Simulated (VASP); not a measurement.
Here is a VASP 6.6.1 calculation.

The input POSCAR:

```
PbS
1.0
    0.0000000000      2.9705683225      2.9705683225
    2.9705683225      0.0000000000      2.9705683225
    2.9705683225      2.9705683225      0.0000000000
Pb S
1 1
Direct
    0.0000000000      0.0000000000      0.0000000000
    0.5000000000      0.5000000000      0.5000000000
```

INCAR.step1

```
PREC = Accurate
ENCUT = 500
EDIFF = 1E-8
ISMEAR = 0
SIGMA = 0.01
LREAL = False
LASPH = True
NELM = 80
ALGO = Normal
LWAVE = True
LCHARG = False
```

Contents of INCAR.step2:

```
PREC = Accurate
ENCUT = 500
EDIFF = 1E-8
ISMEAR = 0
SIGMA = 0.01
LREAL = False
LASPH = True
NELM = 1
ALGO = Exact
LWAVE = True
LCHARG = False
NBANDS = 71
LOPTICS = True
ISTART = 1
```

INCAR.step3

```
PREC = Accurate
ENCUT = 500
EDIFF = 1E-8
ISMEAR = 0
SIGMA = 0.01
LREAL = False
LASPH = True
ALGO = EVGW0
LWAVE = False
LCHARG = False
NELMGW = 1
NBANDS = 71
ENCUTGW = 80.0
NOMEGA = 48
PRECFOCK = Fast
ISTART = 1
NBANDSGW = 19
```

KPOINTS

```
regular mesh
0
Gamma
  4 4 4
```

Potentials or basis: VASP PAW LDA potentials, release 64 (Pb_d_GW, S_GW).

Launch:

```console
$ cat potpaw_LDA.64/Pb_d_GW/POTCAR potpaw_LDA.64/S_GW/POTCAR > POTCAR
$ cp INCAR.step1 INCAR
$ mpirun -np 1 vasp_std > vasp.out
$ cp INCAR.step2 INCAR
$ mpirun -np 1 vasp_std > vasp.out
$ cp INCAR.step3 INCAR
$ mpirun -np 1 vasp_std > vasp.out
```

Task: What does it give for the quasiparticle gap?

Result: 1.15 eV.

Task: What does it give for the least direct quasiparticle gap?

Result: 1.15 eV.

Task: Predict the band gap on the k mesh, mean-field level.

Result: 0.22 eV, direct.

Caveat: the k points lie up to 0.46 Å⁻¹ apart; screening cutoff and mesh are small and nothing is extrapolated, so the quasiparticle values aren't converged; spin-orbit coupling is left out, which moves the levels of the heavy elements. A k mesh can miss the band edges.

Time and hardware: the VASP run behind this (2 atoms in its input) took 3.9 min of wall time on one MPI rank of Intel Xeon 6975P-C. The host was shared with other jobs.

A second look at the settings:

There is a warning in the output of the VASP run above:

```
Automatic setting of frequency mesh for GW failed. Frequency mesh
properly not suitable for determining QP energies. Consider
increasing number of kpoints.
```

The frequency grid, with NOMEGA = 48 and OMEGAMAX left to VASP, is too coarse for a Kohn–Sham gap of 0.22 eV. The warning speaks of k-points, but it appears when OMEGAMAX/NOMEGA is more than about half the Kohn–Sham gap, and a denser frequency grid ends it on the same k mesh.

So the calculation was run again with these lines in the INCAR, and nothing else changed:

```
NOMEGA = 304
OMEGAMAX = 30
```

The warning no longer appears. A third run, with NOMEGA = 464, tests whether that is enough.

|  | first run | second run | third run |
| --- | --- | --- | --- |
| quasiparticle gap (eV) | 1.15 | 0.47 | 0.47 |

The coarse grid made the gap 0.68 eV too wide. Refining further doesn't move it, so about 0.47 eV is the value to keep from these settings. The k mesh, the bands and the response cutoff are unchanged, so this says nothing about their convergence.

All runs used VASP 6.6.1, the later ones in a build with local bug fixes that don't change this comparison. The second took 138 s on one core of an Intel Xeon 6975P-C, on a shared host.
